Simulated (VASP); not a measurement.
# LiS3 (Pm-3n) in VASP: notebook, part 2 of 2

VASP 6.6.1.

### 4 Single point, PBE

This run uses another cell than the first one, of 15.81 Å³/atom, 1.002 times its volume.

Contents of INCAR:

```
SYSTEM = LiS3
PREC = Accurate
ENCUT = 520
EDIFF = 1E-6
ISMEAR = 0
SIGMA = 0.1
LREAL = .FALSE.
LASPH = .TRUE.
NELM = 100
ALGO = Normal
ISIF = 2
LWAVE = .FALSE.
LCHARG = .FALSE.
GGA = PE
NBANDS = 31
```

Contents of KPOINTS:

```
Automatic mesh
0
G
  8 8 8
  0 0 0
```

Contents of POSCAR:

```
LiS3
1.0
    5.0201052047      0.0000000000      0.0000000000
    0.0000000000      5.0201052047      0.0000000000
    0.0000000000      0.0000000000      5.0201052047
Li S
2 6
Direct
    0.0000000000      0.0000000000      0.0000000000
    0.5000000000      0.5000000000      0.5000000000
    0.2500000000      0.0000000000      0.5000000000
    0.7500000000      0.0000000000      0.5000000000
    0.0000000000      0.5000000000      0.2500000000
    0.0000000000      0.5000000000      0.7500000000
    0.5000000000      0.7500000000      0.0000000000
    0.5000000000      0.2500000000      0.0000000000
```

On the command line:

```sh
cat potpaw_PBE.64/Li_sv/POTCAR potpaw_PBE.64/S/POTCAR > POTCAR
mpirun -np 1 vasp_std > vasp.out
```

Run time: 2.4 min. Hardware: 1 thread of Intel Xeon 6975P-C, shared host; peak memory 0.29 GiB.

It converged, with:

```
Free energy            : -26.1561 eV
Band gap on the k mesh : zero (band 21 reaches 5.83 eV, above the bottom of band 22 at 4.67 eV)
```

Levels at points of the mesh, in eV from the Fermi level:
| k point | band 19 | band 20 | band 21 | band 22 | band 23 | band 24 |
| --- | --- | --- | --- | --- | --- | --- |
| (0.00, 0.00, 0.00) | -1.28 | -1.28 | 0.18 | 0.18 | 0.18 | 4.12 |
| (0.50, 0.00, 0.00) | -1.13 | -1.13 | -0.89 | -0.89 | 0.65 | 0.65 |
| (0.50, 0.50, 0.00) | -1.42 | -0.43 | -0.13 | -0.13 | 0.69 | 0.69 |
| (0.50, 0.50, 0.50) | -0.86 | -0.86 | -0.86 | -0.86 | -0.43 | -0.43 |

Caveat: the cutoff is under 1.25 times the usual one of these potentials, so pressure, stress and relaxed cells hold a basis-set (Pulay) error.

### 5 Relaxation of cell and atoms, PBE

This run uses another cell than the first one, of 19.48 Å³/atom, 1.235 times its volume.

Contents of INCAR:

```
  ALGO = Normal
  EDIFF = 1E-6
  EDIFFG = -0.04
  ENCUT = 600
  GGA = PE
  IBRION = 2
  ISIF = 3
  ISMEAR = 0
  LASPH = T
  LCHARG = F
  LREAL = F
  LWAVE = F
  NELM = 100
  NSW = 90
  PREC = Accurate
  SIGMA = 0.1
```

Contents of KPOINTS:

```
k-points
0
Gamma
  4 4 4
```

POSCAR: that of step 4 with these lines changed.

```diff
@@ -2,5 +2,5 @@
 1.0
-    5.0201052047      0.0000000000      0.0000000000
-    0.0000000000      5.0201052047      0.0000000000
-    0.0000000000      0.0000000000      5.0201052047
+    5.3816391300      0.0000000000      0.0000000000
+    0.0000000000      5.3816391300      0.0000000000
+    0.0000000000      0.0000000000      5.3816391300
 Li S
```

On the command line:

```sh
cat potpaw_PBE.64/Li_sv/POTCAR potpaw_PBE.64/S/POTCAR > POTCAR
mpirun -np 1 vasp_std > vasp.out
```

Wall time 2.6 min (1 thread of Intel Xeon 6975P-C, shared host); peak memory 0.34 GiB.

The run converged. Its results:

```yaml
Free_energy: -26.4604 eV
Relaxed_volume: 15.73 Å³/atom
Relaxed_cell: a = 5.011 Å, b = 5.011 Å, c = 5.011 Å, α = 90.00°, β = 90.00°, γ = 90.00°
Space_group_after_relaxing_to_0.05_Å: Pm-3n (No. 223)
Energy_gained_by_relaxing: 116.7 meV/atom
Ionic_steps: 4
Pressure_after_relaxing: 0.0 GPa
```

The path:
| step | energy change (eV) | largest force (eV/Å) | pressure (GPa) | volume (Å³) |
| --- | --- | --- | --- | --- |
| 1 | 0.0000 | 0.0000 | -8.24 | 155.86 |
| 2 | -0.8362 | 0.0000 | -3.47 | 134.34 |
| 3 | -0.9323 | 0.0000 | -0.41 | 126.74 |
| 4 | -0.9335 | 0.0000 | 0.03 | 125.81 |

Final structure:
```
CELL_PARAMETERS angstrom
5.01073 0.00000 0.00000
0.00000 5.01073 0.00000
0.00000 0.00000 5.01073
ATOMIC_POSITIONS crystal
Li 0.00000 0.00000 0.00000
Li 0.50000 0.50000 0.50000
S 0.25000 0.00000 0.50000
S 0.75000 0.00000 0.50000
S 0.00000 0.50000 0.25000
S 0.00000 0.50000 0.75000
S 0.50000 0.75000 0.00000
S 0.50000 0.25000 0.00000
```

Levels at points of the mesh, in eV from the Fermi level:
```tsv
k point	band 18	band 19	band 20	band 21	band 22	band 23	band 24	band 25
(0.00, 0.00, 0.00)	-1.19	-1.19	-1.19	0.28	0.28	0.28	4.31	4.31
(0.50, 0.00, 0.00)	-1.09	-1.04	-1.04	-0.79	-0.79	0.76	0.76	4.31
(0.50, 0.50, 0.00)	-1.51	-1.27	-0.32	0.00	0.00	0.79	0.79	1.19
(0.50, 0.50, 0.50)	-0.72	-0.72	-0.72	-0.72	-0.72	-0.32	-0.32	-0.32
```

Caveat: the cutoff is under 1.25 times the usual one of these potentials, so pressure, stress and relaxed cells hold a basis-set (Pulay) error; the volume moved by over 15 % at a fixed basis, so the end points are rough; the bands computed are all filled at some k points, so no gap is given.

### 6 Relaxation of cell and atoms, PBE

Contents of INCAR:

```
PREC = Accurate
ENCUT = 600
EDIFF = 1E-6
ISMEAR = 0
SIGMA = 0.1
LREAL = F
LASPH = T
NELM = 80
ALGO = Normal
ISIF = 3
LWAVE = F
LCHARG = F
GGA = PE
IBRION = 2
NSW = 100
EDIFFG = -0.01
```

Contents of KPOINTS:

```
regular mesh
0
Gamma
  8 8 8
```

POSCAR: that of step 5 with these lines changed.

```diff
@@ -2,5 +2,5 @@
 1.0
-    5.3816391300      0.0000000000      0.0000000000
-    0.0000000000      5.3816391300      0.0000000000
-    0.0000000000      0.0000000000      5.3816391300
+    5.0161171679      0.0000000000      0.0000000000
+    0.0000000000      5.0161171679      0.0000000000
+    0.0000000000      0.0000000000      5.0161171679
 Li S
```

Potentials or basis: VASP PAW PBE potentials, release 64 (Li_sv, S).

On the command line:

```sh
cat potpaw_PBE.64/Li_sv/POTCAR potpaw_PBE.64/S/POTCAR > POTCAR
mpirun -np 1 vasp_std > vasp.out
```

OUTCAR:

```text
PREC = Accurate
   ENCUT = 600
   EDIFF = 1E-6
   ISMEAR = 0
   LREAL = F
   LASPH = T
   NELM = 80
   ISIF = 3
   GGA = PE
   IBRION = 2
   NSW = 100
   EDIFFG = -0.01

 ion  position               nearest neighbor table
   1  0.000  0.000  0.000-
   2  0.500  0.500  0.500-
   3  0.250  0.000  0.500-   4 2.51   4 2.51
   4  0.750  0.000  0.500-   3 2.51   3 2.51
   5  0.000  0.500  0.250-   6 2.51   6 2.51
   6  0.000  0.500  0.750-   5 2.51   5 2.51
   7  0.500  0.750  0.000-   8 2.51   8 2.51
   8  0.500  0.250  0.000-   7 2.51   7 2.51

  LATTYP: Found a simple cubic cell.
 ALAT       =     5.0161171679

  Lattice vectors:

 A1 = (   5.0161171679,   0.0000000000,   0.0000000000)
 A2 = (   0.0000000000,   5.0161171679,   0.0000000000)
 A3 = (   0.0000000000,   0.0000000000,   5.0161171679)

Analysis of symmetry for initial positions (statically):
=====================================================================
 Subroutine PRICEL returns:
 Original cell was already a primitive cell.

 Routine SETGRP: Setting up the symmetry group for a
 simple cubic supercell.

 Subroutine GETGRP returns: Found 48 space group operations
 (whereof 24 operations were pure point group operations)
 out of a pool of 48 trial point group operations.

The static configuration has the point symmetry T_h .
 The point group associated with its full space group is O_h .

Analysis of symmetry for dynamics (positions and initial velocities):
=====================================================================
 Subroutine PRICEL returns:
 Original cell was already a primitive cell.

 Routine SETGRP: Setting up the symmetry group for a
 simple cubic supercell.

 Subroutine GETGRP returns: Found 48 space group operations
[... 139 lines left out ...]
  Thomas-Fermi vector in A             =   2.271167
   LORBIT       =      0    0 simple, 1 ext, 2 COOP (PROOUT), +10 PAW based schemes
   GGA     = PE    functional components
   LHFCALC =     F    Hartree Fock is set to
   AEXX    =    0.0000 exact exchange contribution
   IVDW    =     0    specifies the selected vdW correction
   LEPSILON=     F    determine dielectric tensor
   LRPA    =     F    only Hartree local field effects (RPA)
 conjugate gradient relaxation of ions
 non-spin polarized calculation
 Gauss-broadening in eV      SIGMA  =   0.10
  energy-cutoff  :      600.00
  volume of cell :      126.21
 maximum number of plane-waves:      4237
   NGX = 21   NGY = 21   NGZ = 21

 number of electron      42.0000025 magnetization

 Free energy of the ion-electron system (eV)
  ---------------------------------------------------
  ext. energy  EPLUGINS =         0.00000000
  ---------------------------------------------------
  free energy    TOTEN  =       -26.15632006 eV

  energy without entropy =      -26.11962094  energy(sigma->0) =      -26.13797050

 E-fermi :   5.5872     XC(G=0): -10.2419

 val. band max:        5.5870062383   @ k =   0.5000   0.3750   0.3750
 cond. band min:       5.6053103078   @ k =   0.5000   0.2500   0.1250
 fundamental gap:      0.0183040695
 Fermi energy:         5.5872024886

 k-point     1 :       0.0000    0.0000    0.0000
  band No.  band energies     occupation
      1     -40.2544      2.00000
      2     -40.2538      2.00000
      3      -9.9426      2.00000
      4      -7.5640      2.00000
      5      -7.5640      2.00000
      6      -5.1669      2.00000
[... 685 lines left out ...]
     25       6.3962      0.00000
     26       9.0633      0.00000

 [... further k-points ...]

------------------------ aborting loop because EDIFF is reached ----------------------------------------

  FORCE on cell =-STRESS in cart. coord.  units (eV):
  Direction    XX          YY          ZZ          XY          YZ          ZX
  --------------------------------------------------------------------------------------
  -------------------------------------------------------------------------------------
  Total        0.0150898      0.0150898      0.0150898     -0.0000000     -0.0000000     -0.0000000
  in kB        0.1915539      0.1915539      0.1915539     -0.0000000     -0.0000000     -0.0000000
  external PRESSURE =       0.1915539 kB  Pullay stress =       0.0000000 kB

 VOLUME and BASIS-vectors are now :
 -----------------------------------------------------------------------------
  energy-cutoff  :      600.00
  volume of cell :      126.21
      direct lattice vectors                 reciprocal lattice vectors
     5.016117168  0.000000000  0.000000000     0.199357385  0.000000000  0.000000000
     0.000000000  5.016117168  0.000000000     0.000000000  0.199357385  0.000000000
     0.000000000  0.000000000  5.016117168     0.000000000  0.000000000  0.199357385

 POSITION                                       TOTAL-FORCE (eV/Angst)
 -----------------------------------------------------------------------------------
      0.00000      0.00000      0.00000         0.000000     -0.000000      0.000000
      2.50806      2.50806      2.50806         0.000000     -0.000000      0.000000
      1.25403      0.00000      2.50806         0.000000     -0.000000     -0.000000
      3.76209      0.00000      2.50806        -0.000000      0.000000      0.000000
      0.00000      2.50806      1.25403         0.000000     -0.000000      0.000000
      0.00000      2.50806      3.76209         0.000000      0.000000     -0.000000
      2.50806      3.76209      0.00000         0.000000      0.000000     -0.000000
      2.50806      1.25403      0.00000        -0.000000     -0.000000     -0.000000
 -----------------------------------------------------------------------------------
    total drift:                                0.000000     -0.000000      0.000000

  FREE ENERGIE OF THE ION-ELECTRON SYSTEM (eV)
  ---------------------------------------------------
  free  energy   TOTEN  =       -26.1563200640 eV

  energy  without entropy=      -26.1196209415  energy(sigma->0) =      -26.13797050

 reached required accuracy - stopping structural energy minimisation
```

Wall time 97 s (1 thread of Intel Xeon 6975P-C, shared host); peak memory 0.29 GiB.

What came out:

```
Free energy             : -26.1563 eV
Pressure after relaxing : 0.0 GPa
```

Final structure:
```
CELL_PARAMETERS angstrom
5.01612 0.00000 0.00000
0.00000 5.01612 0.00000
0.00000 0.00000 5.01612
ATOMIC_POSITIONS crystal
Li 0.00000 0.00000 0.00000
Li 0.50000 0.50000 0.50000
S 0.25000 0.00000 0.50000
S 0.75000 0.00000 0.50000
S 0.00000 0.50000 0.25000
S 0.00000 0.50000 0.75000
S 0.50000 0.75000 0.00000
S 0.50000 0.25000 0.00000
```

Caveat: the cutoff is under 1.25 times the usual one of these potentials, so pressure, stress and relaxed cells hold a basis-set (Pulay) error; the relaxation stopped at its first step, so nothing moved; the bands computed are all filled at some k points, so no gap is given.

### 7 The runs side by side

| task | cell | k mesh | cutoff (eV) | gap on the mesh (eV) | pressure (GPa) |
| --- | --- | --- | --- | --- | --- |
| single point | a = 5.016 Å, 8 atoms | 4 × 4 × 4 | 520 | none | - |
| single point | a = 5.382 Å, 8 atoms | 4 × 4 × 4 | 520 | none | - |
| single point | a = 5.020 Å, 8 atoms | 8 × 8 × 8 | 520 | none | - |
| relaxation of cell and atoms | relaxed from a = 5.382 Å, 8 atoms | 4 × 4 × 4 | 600 | - | 0.0 |
| relaxation of cell and atoms | relaxed from a = 5.016 Å, 8 atoms | 8 × 8 × 8 | 600 | - | 0.0 |

Alike in all rows: level PBE; potentials or basis VASP PAW PBE potentials, release 64 (Li_sv, S); no spin polarisation; smearing gaussian 0.1 eV.

Caveats: the cutoff is under 1.25 times the usual one of these potentials, so pressure, stress and relaxed cells hold a basis-set (Pulay) error; the bands computed are all filled at some k points, so no gap is given (some runs); the volume moved by over 15 % at a fixed basis, so the end points are rough (some runs); the relaxation stopped at its first step, so nothing moved (some runs).

Total energies depend on the potentials used, so only differences within one code and one set of settings carry meaning.

Refining the calculation:

There is a warning in the output of one of the VASP runs behind these results (LiS3, PBE, 4×4×4 mesh):

```
Your highest band is occupied at some k-points! Unless you are
performing a calculation for an insulator or semiconductor, without
unoccupied bands, you have included TOO FEW BANDS!! Please increase
the parameter NBANDS in file INCAR to ensure that the highest band
is unoccupied at all k-points. It is always recommended to include
a few unoccupied bands to accelerate the convergence of
molecular-dynamics runs (even for insulators or semiconductors),
since the presence of unoccupied bands improves wavefunction
prediction and helps to suppress 'band-crossings'.
```

With 26 bands the highest one wasn't always empty. A run without an empty band can't tell whether further states should be occupied, and if they should, its results are off.

The run was repeated with this line in the INCAR, all else as before:

```
NBANDS = 37
```

The warning no longer appears.

|  | first run | second run |
| --- | --- | --- |
| energy per atom, σ → 0 (eV) | -3.3057 | -3.3057 |
| relaxed volume per atom (Å³) | 15.73 | 15.72 |
| relaxed length of the first cell vector (Å) | 5.011 | 5.010 |

Here the values hardly move, which could only be known by checking.

Both runs used VASP 6.6.1, the later one in a build with local bug fixes. The second took 158 s on one core of an Intel Xeon 6975P-C, on a shared host.
